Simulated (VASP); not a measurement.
Runs of VASP 6.6.1 on SbS3. The rows' cells differ; the cell of one of them follows. Symmetry: Im-3m, No. 229, cubic system. Conventional cell: a = 5.900 Å, b = 5.900 Å, c = 5.900 Å, α = 90.00°, β = 90.00°, γ = 90.00°. Sb (site symmetry m-3m) has 6 S at 2.95 Å as nearest neighbours. Around S (site symmetry 4/mmm) lie 2 Sb at 2.95 Å and 4 S at 2.95 Å. The cell was built by a generator and needn't be a form met in nature.

```tsv
task	cell	k mesh	cutoff (eV)	mesh quality	gap on the mesh (eV)	pressure (GPa)	relaxed volume (Å³/atom)
relaxation of cell and atoms	relaxed from: species swapped into the Sb3Au type (Im-3m, No. 229)	4 × 4 × 4	600	coarse	-	0.0	21.13
single point	species swapped into the Sb3Au type (Im-3m, No. 229)	4 × 4 × 4	520	coarse	none	-8.8	-
relaxation of cell and atoms	relaxed from: species swapped into the Sb3Au type (Im-3m, No. 229)	12 × 12 × 12	600	not flagged	-	0.0	(a)
single point	species swapped into the Sb3Au type (Im-3m, No. 229)	12 × 12 × 12	520	not flagged	none	-0.2	-
```

Alike in all rows: level PBE; potentials or basis VASP PAW PBE potentials, release 64 (Sb, S); no spin polarisation; smearing gaussian 0.1 eV.

Problem. Estimate the missing entries.

Solution. (a) 20.83.

Caveats: some runs use coarse meshes; the bands computed are all filled at some k points, so no gap is given (some runs); the volume moved by over 15 % at a fixed basis, so the end points are rough (some runs).

A k mesh can miss the band edges, and the runs leave out spin-orbit coupling on Sb.

A gap of «none» marks a metal or a gap under the smearing width.

Wall time of the runs with 4 atoms in the input: PBE single point (2 runs), 24 s to 1.8 min each; PBE cell relaxation (2 runs), 60 s to 4 min each. They ran on one MPI rank of AMD EPYC 7R13 (Zen 3). Launch command: `mpirun -np 1 vasp_std > vasp.out`. The times give a sense of scale, and aren't a controlled comparison. The hosts were shared, so the times are rough.

Refining the calculation:

The output of one of the VASP runs behind these results (SbS3, PBE, 4×4×4 mesh) holds a warning:

```
Your highest band is occupied at some k-points! Unless you are
performing a calculation for an insulator or semiconductor, without
unoccupied bands, you have included TOO FEW BANDS!! Please increase
the parameter NBANDS in file INCAR to ensure that the highest band
is unoccupied at all k-points. It is always recommended to include
a few unoccupied bands to accelerate the convergence of
molecular-dynamics runs (even for insulators or semiconductors),
since the presence of unoccupied bands improves wavefunction
prediction and helps to suppress 'band-crossings'.
```

With 15 bands the highest one wasn't always empty. A run without an empty band can't tell whether further states should be occupied, and if they should, its results are off.

So the calculation was run again with this line in the INCAR, all else as before:

```
NBANDS = 21
```

The warning no longer appears.

|  | first run | second run |
| --- | --- | --- |
| relaxed volume per atom (Å³) | 21.13 | 21.17 |

Here the values hardly move, which could only be known by checking.

Both runs used VASP 6.6.1, the later one in a build with local bug fixes. The second took 32 s on one core of an Intel Xeon 6975P-C, on a shared host.
